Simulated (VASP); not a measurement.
The system is SnP4.

```xyz
5
Lattice="-2.9537 2.9537 2.9537 2.9537 -2.9537 2.9537 2.9537 2.9537 -2.9537" Properties=species:S:1:pos:R:3 pbc="T T T"
Sn    0.0000    0.0000    0.0000
P     1.4768    1.4768    1.4768
P    -1.4768    1.4768    1.4768
P     1.4768    1.4768   -1.4768
P     1.4768   -1.4768    1.4768
```

The cell was generated, and may not be a known phase.

- Program: VASP 6.6.1
- Task: relaxation of cell and atoms
- Functional: PBE
- Potentials or basis: VASP PAW PBE potentials, release 64 (Sn_d, P)
- Cutoff: 600 eV
- k mesh: 4 × 4 × 4
- Occupations: gaussian, width 0.1 eV
- Spin: no spin polarisation

At the start: pressure 5.6 GPa; volume 20.61 Å³/atom.

Where does the relaxation end?

Over 3 steps the energy falls by 26.8 meV/atom and the volume is 22.24 Å³/atom (+7.9 %); space group Im-3m (No. 229, to 0.1 Å) before and after.

Step by step:
```csv
step,energy change (eV),largest force (eV/Å),pressure (GPa),volume (Å³)
1,0.0000,0.0000,5.63,103.07
2,-0.1182,0.0000,-1.63,114.27
3,-0.1341,0.0000,0.02,111.19
```

Final structure:
```xyz
5
Lattice="-3.0292 3.0292 3.0292 3.0292 -3.0292 3.0292 3.0292 3.0292 -3.0292" Properties=species:S:1:pos:R:3 pbc="T T T"
Sn    0.0000    0.0000    0.0000
P     1.5146    1.5146    1.5146
P    -1.5146    1.5146    1.5146
P     1.5146    1.5146   -1.5146
P     1.5146   -1.5146    1.5146
```

Caveat: the k points lie up to 0.37 Å⁻¹ apart in the final cell; the highest band isn't always empty, so the run may have too few bands.

Timing: the PBE cell relaxation behind this (5 atoms in its input) took 43 s of wall time on one MPI rank of AMD EPYC 9R45 (Zen 5). The command was `mpirun -np 1 vasp_std > vasp.out`. The host was shared with other jobs.

Follow-up:

There is a warning in the output of the VASP run above:

```
Your highest band is occupied at some k-points! Unless you are
performing a calculation for an insulator or semiconductor, without
unoccupied bands, you have included TOO FEW BANDS!! Please increase
the parameter NBANDS in file INCAR to ensure that the highest band
is unoccupied at all k-points. It is always recommended to include
a few unoccupied bands to accelerate the convergence of
molecular-dynamics runs (even for insulators or semiconductors),
since the presence of unoccupied bands improves wavefunction
prediction and helps to suppress 'band-crossings'.
```

With 21 bands the highest one wasn't always empty. A run without an empty band can't tell whether further states should be occupied, and if they should, its results are off.

So the calculation was run again with this line in the INCAR, and nothing else changed:

```
NBANDS = 30
```

The warning no longer appears.

|  | first run | second run |
| --- | --- | --- |
| relaxed volume per atom (Å³) | 22.24 | 22.24 |

Here the values hardly move, which could only be known by checking.

Both runs used VASP 6.6.1, the later one in a build with local bug fixes. The second took 78 s on one core of an Intel Xeon Platinum 8375C, on a shared host.
